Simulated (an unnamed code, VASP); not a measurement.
# SiTe2: VASP beside the unnamed code, part 2 of 2

Aim: how closely do two programs agree when they are given the same cell, functional and k mesh? The cell is taken from a series of runs on this material, whose earlier steps may have relaxed, scaled, displaced or heated it; both programs get it as it stands.

VASP 6.6.1 and the unnamed code.

So far: Set-up; the unnamed code: zone-centre phonons, PBE.

### 3. VASP: zone-centre phonons, PBE

Level of this step: PBE; plane waves and PAW (Si, Te) (VASP).

The same cell, functional, mesh and smearing now go to VASP, with its own data sets.

Lines of VASP's logs that name or quote its potential files are left out.

Contents of INCAR:

```
SYSTEM = SiTe2
PREC = Accurate
ENCUT = 500
EDIFF = 1E-08
NELM = 120
ISMEAR = 1
SIGMA = 0.2
LREAL = .FALSE.
ALGO = Normal
GGA = PE
NBANDS = 14
LORBIT = 11
LWAVE = .FALSE.
LCHARG = .FALSE.
ISIF = 2
LDIPOL = .TRUE.
IDIPOL = 3
DIPOL = 0.5 0.5 0.323
LVHAR = .TRUE.
IBRION = 8
LASPH = .TRUE.
GGA_COMPAT = .FALSE.
NELMDL = -8
KPAR = 2
```

Contents of POSCAR:

```
SiTe2
1.0
    3.5422608276      0.0000000000      0.0000000000
   -1.7711304138      3.0986746096      0.0000000000
    0.0000000000      0.0000000000     31.0000000000
Si Te
1 2
Direct
    0.3352148410      0.6704296820      0.3225806452
    0.6657259128      0.3314518256      0.3842362492
    0.6657259128      0.3314518256      0.2609250412
```

Contents of KPOINTS:

```
Automatic mesh
0
Gamma
15 15 1
0 0 0
```

Potentials, in the order of the species: Si and Te (PBE family, release 64).

Started as:

```bash
$ mpirun -np 2 vasp_std
```

Numbers of over 12 decimals in the logs are rounded to 6 here.

Log:

```text
[banner, memory and clock lines left out]
running    2 mpi-ranks, on    1 nodes
 distrk:  each k-point on    1 cores,    2 groups
 distr:  one band on    1 cores,    1 groups

 POSCAR found type information on POSCAR SiTe
 POSCAR found :  2 types and       3 ions
 LDA part: xc-table for (Slater+PW92), standard interpolation
 POSCAR, INCAR and KPOINTS ok, starting setup
 FFT: planning ... GRIDC
 FFT: planning ... GRID_SOFT
 FFT: planning ... GRID
 WAVECAR not read
 entering main loop
       N       E                     dE             d eps       ncg     rms          rms(c)
DAV:   1     0.103154217559E+03    0.10315E+03   -0.43016E+03  1792   0.737E+02
DAV:   2    -0.111434143582E+01   -0.10427E+03   -0.96072E+02  2958   0.124E+02
DAV:   3    -0.106466861236E+02   -0.95323E+01   -0.93773E+01  2424   0.468E+01
DAV:   4    -0.109100766622E+02   -0.26339E+00   -0.26271E+00  2370   0.968E+00
DAV:   5    -0.109202848965E+02   -0.10208E-01   -0.10208E-01  2898   0.200E+00
DAV:   6    -0.109203974312E+02   -0.11253E-03   -0.11253E-03  2536   0.179E-01
DAV:   7    -0.109204025252E+02   -0.50940E-05   -0.50941E-05  2900   0.343E-02
DAV:   8    -0.109204026342E+02   -0.10908E-06   -0.10902E-06  2604   0.372E-03    0.874E+00
DAV:   9    -0.108329562034E+02    0.87446E-01   -0.11770E-01  2248   0.250E+00    0.483E+00
DAV:  10    -0.108220353619E+02    0.10921E-01   -0.44543E-02  2466   0.119E+00    0.740E-01
DAV:  11    -0.108216118187E+02    0.42354E-03   -0.29758E-03  2484   0.342E-01    0.279E-01
DAV:  12    -0.108211016268E+02    0.51019E-03   -0.63802E-04  2388   0.144E-01    0.103E-01
DAV:  13    -0.108210623494E+02    0.39277E-04   -0.51995E-05  2528   0.488E-02    0.197E-02
DAV:  14    -0.108210487597E+02    0.13590E-04   -0.70217E-05  2356   0.366E-02    0.273E-02
[...]
DAV:  21    -0.108213755608E+02   -0.66968E-05   -0.20115E-07  2226   0.121E-03    0.271E-04
DAV:  22    -0.108213769402E+02   -0.13794E-05   -0.10018E-08  2274   0.345E-04    0.190E-04
DAV:  23    -0.108213793782E+02   -0.24380E-05   -0.53212E-08  2122   0.575E-04    0.263E-04
DAV:  24    -0.108213798756E+02   -0.49742E-06   -0.23394E-09  1728   0.157E-04    0.176E-04
DAV:  25    -0.108213802694E+02   -0.39376E-06   -0.36428E-09  1638   0.177E-04    0.822E-05
DAV:  26    -0.108213803210E+02   -0.51637E-07    0.38728E-10  1744   0.529E-05    0.630E-05
DAV:  27    -0.108213803477E+02   -0.26744E-07    0.47655E-10  1412   0.345E-05    0.319E-05
DAV:  28    -0.108213803535E+02   -0.57339E-08    0.57429E-10  1556   0.158E-05
   1 F= -.10821380E+02 E0= -.10820513E+02  d E =-.260346E-02
 Linear response reoptimize wavefunctions to high precision
DAV:   1    -0.108213803548E+02   -0.13334E-08    0.59370E-10  1550   0.816E-06
DAV:   2    -0.108213803548E+02   -0.19099E-10    0.59943E-10  1640   0.346E-06
 Linear response DOF=           6
 Linear response progress:
  Degree of freedom:   1/  6
       N       E                     dE             d eps       ncg     rms          rms(c)
RMM:   1    -0.159055258558E-01   -0.15906E-01    0.41628E-03  7260   0.716E-01
RMM:   2    -0.144297984548E-01    0.14757E-02   -0.94580E-04  5010   0.171E-01    0.626E-02
RMM:   3    -0.144265677689E-01    0.32307E-05   -0.42673E-05  5052   0.404E-02    0.356E-02
RMM:   4    -0.144451922276E-01   -0.18624E-04   -0.16353E-05  5130   0.246E-02    0.443E-03
RMM:   5    -0.144369359775E-01    0.82563E-05   -0.91077E-07  5388   0.640E-03    0.168E-03
RMM:   6    -0.144317219764E-01    0.52140E-05   -0.74819E-08  5524   0.155E-03    0.578E-04
RMM:   7    -0.144319239104E-01   -0.20193E-06   -0.78483E-09  5464   0.562E-04    0.127E-04
RMM:   8    -0.144325493623E-01   -0.62545E-06   -0.13184E-09  5589   0.183E-04    0.327E-05
RMM:   9    -0.144324380452E-01    0.11132E-06   -0.74184E-11  5576   0.623E-05    0.124E-05
RMM:  10    -0.144324048411E-01    0.33204E-07    0.22326E-13  5800   0.176E-05    0.259E-06
RMM:  11    -0.144324088481E-01   -0.40070E-08   -0.97622E-10  5508   0.834E-06    0.465E-07
 first order change of Fermi-energy  -0.25806E-04
 force on displaced ion       1 direction 1 :  -2.007   0.003   0.000
 Linear response progress:
  Degree of freedom:   2/  6
       N       E                     dE             d eps       ncg     rms          rms(c)
RMM:   1    -0.161797680379E-01   -0.16180E-01    0.41234E-03  4125   0.724E-01
RMM:   2    -0.145847009660E-01    0.15951E-02   -0.10053E-03  2854   0.175E-01    0.647E-02
RMM:   3    -0.145837765075E-01    0.92446E-06   -0.44631E-05  2860   0.412E-02    0.368E-02
RMM:   4    -0.146055269601E-01   -0.21750E-04   -0.16418E-05  2933   0.245E-02    0.447E-03
RMM:   5    -0.145981177236E-01    0.74092E-05   -0.95700E-07  3074   0.640E-03    0.175E-03
RMM:   6    -0.145930646604E-01    0.50531E-05   -0.74136E-08  3103   0.156E-03    0.606E-04
RMM:   7    -0.145933605560E-01   -0.29590E-06   -0.91901E-09  3117   0.574E-04    0.134E-04
RMM:   8    -0.145939977769E-01   -0.63722E-06   -0.23398E-09  3150   0.188E-04    0.360E-05
RMM:   9    -0.145938953752E-01    0.10240E-06   -0.30128E-10  3146   0.655E-05    0.139E-05
RMM:  10    -0.145938566242E-01    0.38751E-07    0.42161E-10  3222   0.200E-05    0.468E-06
RMM:  11    -0.145938653919E-01   -0.87677E-08    0.50920E-11  3245   0.138E-05    0.156E-06
 first order change of Fermi-energy  -0.65596E-02
[...]
RMM:   4    -0.300983670262E-01    0.96365E-02   -0.22769E-03  3396   0.144E-01    0.787E-02
RMM:   5    -0.301452989028E-01   -0.46932E-04   -0.34476E-04  3049   0.685E-02    0.265E-02
RMM:   6    -0.301499981066E-01   -0.46992E-05   -0.86178E-06  3089   0.171E-02    0.147E-02
[... 3 lines left out ...]
RMM:  10    -0.302161769531E-01   -0.81097E-05   -0.64603E-07  3188   0.204E-03    0.523E-04
RMM:  11    -0.302207563494E-01   -0.45794E-05   -0.46730E-07  3300   0.153E-03    0.246E-04
RMM:  12    -0.302234931420E-01   -0.27368E-05   -0.50916E-07  3369   0.136E-03    0.172E-04
RMM:  13    -0.302229025555E-01    0.59059E-06   -0.13101E-07  3479   0.545E-04    0.119E-04
RMM:  14    -0.302225085506E-01    0.39400E-06   -0.22826E-07  3418   0.310E-04    0.429E-05
RMM:  15    -0.302217436106E-01    0.76494E-06   -0.97870E-08  3430   0.259E-04    0.455E-05
RMM:  16    -0.302212931656E-01    0.45044E-06   -0.10320E-07  3476   0.993E-05    0.231E-05
RMM:  17    -0.302210444663E-01    0.24870E-06   -0.24389E-08  3346   0.448E-05    0.408E-06
RMM:  18    -0.302209691391E-01    0.75327E-07   -0.10901E-08  3345   0.190E-05    0.232E-06
RMM:  19    -0.302209599802E-01    0.91589E-08   -0.29469E-09  3057   0.102E-05    0.164E-06
 first order change of Fermi-energy  -0.16914E-01
 force on displaced ion       1 direction 3 :  -0.000   0.001   1.667
 Linear response progress:
  Degree of freedom:   4/  6
       N       E                     dE             d eps       ncg     rms          rms(c)
RMM:   1    -0.372854096985E-01   -0.37285E-01    0.25102E-02  7434   0.960E-01
RMM:   2    -0.367979577188E-01    0.48745E-03   -0.15549E-03  5145   0.250E-01    0.430E-02
RMM:   3    -0.368085553494E-01   -0.10598E-04   -0.86797E-05  5122   0.563E-02    0.325E-02
RMM:   4    -0.368012481159E-01    0.73072E-05   -0.76647E-06  5425   0.177E-02    0.193E-02
RMM:   5    -0.367963071454E-01    0.49410E-05   -0.29133E-06  5226   0.112E-02    0.196E-03
RMM:   6    -0.367915983331E-01    0.47088E-05   -0.19473E-07  5662   0.275E-03    0.812E-04
RMM:   7    -0.367885853928E-01    0.30129E-05    0.12663E-08  5522   0.746E-04    0.352E-04
RMM:   8    -0.367882410044E-01    0.34439E-06   -0.26167E-08  5531   0.254E-04    0.225E-04
RMM:   9    -0.367883549004E-01   -0.11390E-06    0.10748E-09  5620   0.114E-04    0.642E-05
RMM:  10    -0.367885229821E-01   -0.16808E-06    0.26345E-10  5828   0.445E-05    0.120E-05
RMM:  11    -0.367885363157E-01   -0.13334E-07    0.59035E-09  5792   0.161E-05    0.312E-06
RMM:  12    -0.367885404746E-01   -0.41589E-08   -0.83675E-09  5828   0.503E-06    0.109E-06
 first order change of Fermi-energy  -0.10714E-03
 force on displaced ion       2 direction 1 :  -1.205  -0.007   0.001
 Linear response progress:
  Degree of freedom:   5/  6
       N       E                     dE             d eps       ncg     rms          rms(c)
RMM:   1    -0.376438288011E-01   -0.37644E-01    0.26305E-02  4253   0.966E-01
RMM:   2    -0.371739290664E-01    0.46990E-03   -0.16229E-03  2921   0.251E-01    0.441E-02
RMM:   3    -0.371842327338E-01   -0.10304E-04   -0.88358E-05  2875   0.571E-02    0.335E-02
RMM:   4    -0.371797516548E-01    0.44811E-05   -0.73458E-06  3069   0.182E-02    0.196E-02
RMM:   5    -0.371797836993E-01   -0.32044E-07   -0.17346E-06  2980   0.111E-02    0.210E-03
RMM:   6    -0.371760911075E-01    0.36926E-05   -0.84328E-08  3211   0.280E-03    0.930E-04
RMM:   7    -0.371744749371E-01    0.16162E-05    0.26038E-07  3139   0.766E-04    0.631E-04
RMM:   8    -0.371731877375E-01    0.12872E-05   -0.85457E-08  3121   0.403E-04    0.188E-04
RMM:   9    -0.371733531153E-01   -0.16538E-06   -0.10619E-08  3242   0.127E-04    0.600E-05
RMM:  10    -0.371734809526E-01   -0.12784E-06   -0.53221E-09  3293   0.442E-05    0.178E-05
RMM:  11    -0.371735044137E-01   -0.23461E-07    0.19930E-08  3191   0.180E-05    0.323E-06
RMM:  12    -0.371735069388E-01   -0.25251E-08   -0.10531E-09  3257   0.582E-06    0.168E-06
 first order change of Fermi-energy   0.31494E-02
 force on displaced ion       2 direction 2 :   0.000  -1.256  -0.001
 Linear response progress:
  Degree of freedom:   6/  6
       N       E                     dE             d eps       ncg     rms          rms(c)
RMM:   1    -0.910266396240E-01   -0.91027E-01    0.26162E-01  5193   0.162E+00
RMM:   2    -0.872033147857E-01    0.38233E-02   -0.45473E-03  3095   0.560E-01    0.330E-01
RMM:   3    -0.986978751358E-01   -0.11495E-01   -0.16912E-02  3618   0.380E-01    0.504E-01
[... 15 lines left out ...]
RMM:  19    -0.769808494326E-01    0.16421E-06   -0.76555E-08  3371   0.292E-05    0.623E-06
RMM:  20    -0.769806725753E-01    0.17686E-06   -0.17183E-08  3413   0.212E-05    0.619E-06
RMM:  21    -0.769806714068E-01    0.11685E-08   -0.15130E-08  3115   0.971E-06    0.189E-06
 first order change of Fermi-energy   0.63155E+00
 force on displaced ion       2 direction 3 :   0.000  -0.005  -6.534
 Linear response finished
```

From OUTCAR (step 3):

```text
ion  position               nearest neighbor table
   1  0.335  0.670  0.323-   2 2.80   3 2.80   2 2.81   3 2.81   2 2.81   3 2.81
   2  0.666  0.331  0.384-   1 2.80   1 2.81   1 2.81
   3  0.666  0.331  0.261-   1 2.80   1 2.81   1 2.81

  LATTYP: Found a base centered orthorhombic cell.
 ALAT       =     3.5422608276
 B/A-ratio  =     1.7495462703
 C/A-ratio  =     8.7514730023

 Subroutine GETGRP returns: Found  4 space group operations
 (whereof  2 operations were pure point group operations)

The static configuration has the point symmetry C_1h.
 The point group associated with its full space group is C_2v.

 Found     64 irreducible k-points:

   k-points           NKPTS =     64   k-points in BZ     NKDIM =     64   number of bands    NBANDS=     14

   dimension x,y,z NGX =    28 NGY =   28 NGZ =  240
   dimension x,y,z NGXF=    56 NGYF=   56 NGZF=  480

   ENCUT  =  500.0 eV  36.75 Ry    6.06 a.u.   6.46  6.51 56.52*2*pi/ulx,y,z

   NELECT =      16.0000    total number of electrons

 k-points in reciprocal lattice and weights: Automatic mesh
   0.00000000  0.00000000  0.00000000       0.004
   0.06666667  0.00000000  0.00000000       0.018
   0.13333333  0.00000000  0.00000000       0.018
   0.20000000  0.00000000  0.00000000       0.018
   0.26666667  0.00000000  0.00000000       0.018
   0.33333333  0.00000000  0.00000000       0.018
   0.40000000  0.00000000  0.00000000       0.018
   0.46666667  0.00000000  0.00000000       0.018
   0.00000000  0.06666667  0.00000000       0.009
[...]
0.00000000  0.46666667  0.00000000       0.009
   0.06666667  0.46666667  0.00000000       0.009

 dipolmoment           0.000000      0.000000      0.000000 electrons x Angstroem

 average (electrostatic) potential at core
       1 -91.9807       2 -96.6039       3 -96.6039

  Total        0.1640209      0.3042838      0.0163728      0.0000000      0.0000000      0.0000000
  in kB        0.7723099      1.4327527      0.0770931      0.0000000      0.0000000      0.0000000
  external PRESSURE =       0.7607185 kB  Pullay stress =       0.0000000 kB

  energy-cutoff  :      500.00
  volume of cell :      340.27
      direct lattice vectors                 reciprocal lattice vectors
     3.542260828  0.000000000  0.000000000     0.282305581  0.161359311  0.000000000
    -1.771130414  3.098674610  0.000000000     0.000000000  0.322718622  0.000000000
     0.000000000  0.000000000 31.000000000     0.000000000  0.000000000  0.032258065

 POSITION                                       TOTAL-FORCE (eV/Angst)
 -----------------------------------------------------------------------------------
      0.00000      2.07744     10.00000        -0.000000      0.000238      0.000000
      1.77113      1.02706     11.91132         0.000000     -0.000119      0.005536
      1.77113      1.02706      8.08868         0.000000     -0.000119     -0.005536
 -----------------------------------------------------------------------------------
    total drift:                                0.000000     -0.000063      0.000005

 Eigenvectors and eigenvalues of the dynamical matrix
 ----------------------------------------------------

   1 f  =    4.896355 THz    30.764707 2PiTHz  163.324827 cm-1    20.249689 meV
             X         Y         Z           dx          dy          dz
      0.000000  2.077443 10.000000     0.000000   -0.000000    0.447133
      1.771130  1.027061 11.911324    -0.000000   -0.003851   -0.632472
      1.771130  1.027061  8.088676    -0.000000    0.003851   -0.632472

   2 f  =    4.525051 THz    28.431736 2PiTHz  150.939466 cm-1    18.714100 meV
             X         Y         Z           dx          dy          dz
      0.000000  2.077443 10.000000     0.000000   -0.949164   -0.000000
      1.771130  1.027061 11.911324    -0.000000    0.222432   -0.008270
      1.771130  1.027061  8.088676     0.000000    0.222432    0.008270

   3 f  =    4.403649 THz    27.668941 2PiTHz  146.889910 cm-1    18.212019 meV
             X         Y         Z           dx          dy          dz
      0.000000  2.077443 10.000000     0.949131    0.000000   -0.000000
      1.771130  1.027061 11.911324    -0.222655   -0.000000   -0.000000
      1.771130  1.027061  8.088676    -0.222655   -0.000000    0.000000

   4 f  =    3.266804 THz    20.525935 2PiTHz  108.968853 cm-1    13.510410 meV
             X         Y         Z           dx          dy          dz
      0.000000  2.077443 10.000000     0.000000   -0.011186   -0.000000
      1.771130  1.027061 11.911324    -0.000000    0.002424    0.707058
      1.771130  1.027061  8.088676     0.000000    0.002424   -0.707058

   5 f  =    1.669097 THz    10.487249 2PiTHz   55.675099 cm-1     6.902829 meV
             X         Y         Z           dx          dy          dz
      0.000000  2.077443 10.000000    -0.000000    0.000000    0.001521
      1.771130  1.027061 11.911324    -0.000000   -0.707089    0.004843
      1.771130  1.027061  8.088676     0.000000    0.707089    0.004843

   6 f  =    1.640733 THz    10.309031 2PiTHz   54.728972 cm-1     6.785525 meV
             X         Y         Z           dx          dy          dz
      0.000000  2.077443 10.000000    -0.000000   -0.000000    0.000000
      1.771130  1.027061 11.911324    -0.707107    0.000000    0.000000
      1.771130  1.027061  8.088676     0.707107   -0.000000    0.000000

   7 f/i=    0.000076 THz     0.000476 2PiTHz    0.002525 cm-1     0.000313 meV
             X         Y         Z           dx          dy          dz
      0.000000  2.077443 10.000000     0.314882    0.000000    0.000000
      1.771130  1.027061 11.911324     0.671137    0.000000    0.000000
      1.771130  1.027061  8.088676     0.671137    0.000000   -0.000000

   8 f/i=    0.001590 THz     0.009991 2PiTHz    0.053038 cm-1     0.006576 meV
             X         Y         Z           dx          dy          dz
      0.000000  2.077443 10.000000    -0.000000    0.314585   -0.000000
      1.771130  1.027061 11.911324    -0.000000    0.671207    0.000188
      1.771130  1.027061  8.088676    -0.000000    0.671207   -0.000188

   9 f/i=    4.911361 THz    30.858990 2PiTHz  163.825364 cm-1    20.311747 meV
             X         Y         Z           dx          dy          dz
      0.000000  2.077443 10.000000    -0.000000   -0.000000    0.894466
      1.771130  1.027061 11.911324    -0.000000    0.003128    0.316157
      1.771130  1.027061  8.088676    -0.000000   -0.003128    0.316157

 ELASTIC MODULI CONTR FROM IONIC RELAXATION (kBar)
 Direction    XX          YY          ZZ          XY          YZ          ZX
 --------------------------------------------------------------------------------
 XX         -56.2296     -8.7268    -77.5569     -0.0000      0.0000     -0.0000
 YY          -8.7268    -61.3777    -84.2641      0.0000      0.0000      0.0000
 ZZ         -77.5569    -84.2641   -193.8860     -0.0000      0.0000     -0.0000
 XY          -0.0000      0.0000     -0.0000    -21.9278      0.0000     -0.0000
 YZ           0.0000      0.0000      0.0000      0.0000     -2.4295      0.0000
 ZX          -0.0000      0.0000     -0.0000     -0.0000      0.0000    -76.3308
 --------------------------------------------------------------------------------

 vacuum level on the upper side and lower side of the slab         2.697         2.697
```

Energies printed during the response cycles are not total energies of the cell.

### 4. Comparison

Known differences besides the potentials themselves: the unnamed code cuts the interaction across the vacuum, VASP repeats the sheet with a dipole correction (LDIPOL); the data sets hold 36 valence electrons in the unnamed code (on its PAW soft_1 files) and 16 in VASP; the cutoff is 420 eV in the unnamed code and 500 eV in VASP. Total energies have different zeros and are not compared.

The two programs side by side:

| quantity | unnamed code | VASP | difference |
| --- | --- | --- | --- |
| frequency 1 of the sorted lists (cm⁻¹) | 0.0 | -163.8 | +163.8 |

That frequency is where the two lists differ most. Here are all the zone-centre modes by rising frequency (cm⁻¹; imaginary ones negative). Three are rigid translations and should lie at zero:

| program | modes |
| --- | --- |
| unnamed code | 0.0, 0.0, 0.0, 54.3, 55.3, 108.6, 145.6, 149.8, 161.9 |
| VASP | -163.8, -0.1, 0.0, 54.7, 55.7, 109.0, 146.9, 150.9, 163.3 |

Not compared: the zone-centre modes one by one (VASP has an acoustic mode far from zero). Where the cell holds vacuum, a pressure given here is an average over it and none of the material.

### 5. Outcome

| Property | Result |
| --- | --- |
| difference in frequency 1 of the sorted lists (zone-centre phonons, PBE) | 164 cm⁻¹ |

**Reading.** The difference in frequency 1 of the sorted lists is 164 cm⁻¹ (zone-centre phonons, PBE). The data sets hold unlike numbers of valence electrons (36 in the unnamed code and 16 in VASP), so part of the differences may come from the potentials. What causes the difference of the zone-centre phonons, PBE pair stays open here. 1 further pair of this series is not shown here. How closely two codes agree says nothing of how well the functional describes the real material.

### A fault in the set-up: the dipole correction in a response run

The input of VASP's phonon run in step 3 combines linear response (IBRION = 8) with the dipole correction (LDIPOL). VASP doesn't warn of that, but in this version the combination can spoil the modes that move atoms along the normal. The modes show it: a free slab can be moved in any direction at no cost, so three of them must be zero, yet only two lie within 10 cm⁻¹ of zero.

The rerun leaves the dipole correction out. Changes to INCAR:

```diff
-LDIPOL = .TRUE.
-IDIPOL = 3
-DIPOL = 0.5 0.5 0.323
-LVHAR = .TRUE.
-KPAR = 2
+KPAR = 8
```

KPAR shares the k points among the ranks. The runs of the test:

| run | LDIPOL |
| --- | --- |
| first run | on |
| rerun | off |
| finite displacements | on |

The modes in cm⁻¹, with imaginary ones negative and each column sorted, so that a row need not be the same vibration throughout:

| no. | first run | rerun | finite displacements | unnamed code, unchanged |
| --- | --- | --- | --- | --- |
| 1 | -163.8 | -0.1 | 0.0 | 0.0 |
| 2 | -0.1 | 0.0 | 0.0 | 0.0 |
| 3 | 0.0 | 0.0 | 0.0 | 0.0 |
| 4 | 54.7 | 54.7 | 54.4 | 54.3 |
| 5 | 55.7 | 55.7 | 55.5 | 55.3 |
| 6 | 109.0 | 109.0 | 109.2 | 108.6 |
| 7 | 146.9 | 146.9 | 147.0 | 145.6 |
| 8 | 150.9 | 150.9 | 151.0 | 149.8 |
| 9 | 163.3 | 163.6 | 163.8 | 161.9 |

Finite displacements (IBRION = 6) are an independent check, and do work with the dipole correction. Row by row, the rerun and that check differ by at most 0.3 cm⁻¹. The first run was on 2 MPI ranks of Intel Xeon 6975P-C (Granite Rapids), shared host. The new runs used another build of VASP 6.6.1, on 8 MPI ranks of AMD EPYC (Zen 4) in a virtual machine, shared host.

Row by row, the first run and the rerun differ most at no. 1 (-163.8 against -0.1 cm⁻¹). Row by row, the rerun and the unnamed code differ by at most 1.8 cm⁻¹. The new values replace the first ones. The other numbers above are still those of the first settings.

[Lines on the potential files, build, host, timing and source positions are cut from VASP's logs without a mark.]

[Logs are printed without paths, hosts, clocks, repeated set-up lines and the standing remarks that a program may print on its own settings, such as how far it seeks lower states.]

[Hosts, paths, dates, database ids (printed as entryN), source tags and the programs' standing remarks are cut or masked in the printed files.]

[VASP runs that did not converge can be left out without a line of their own.]
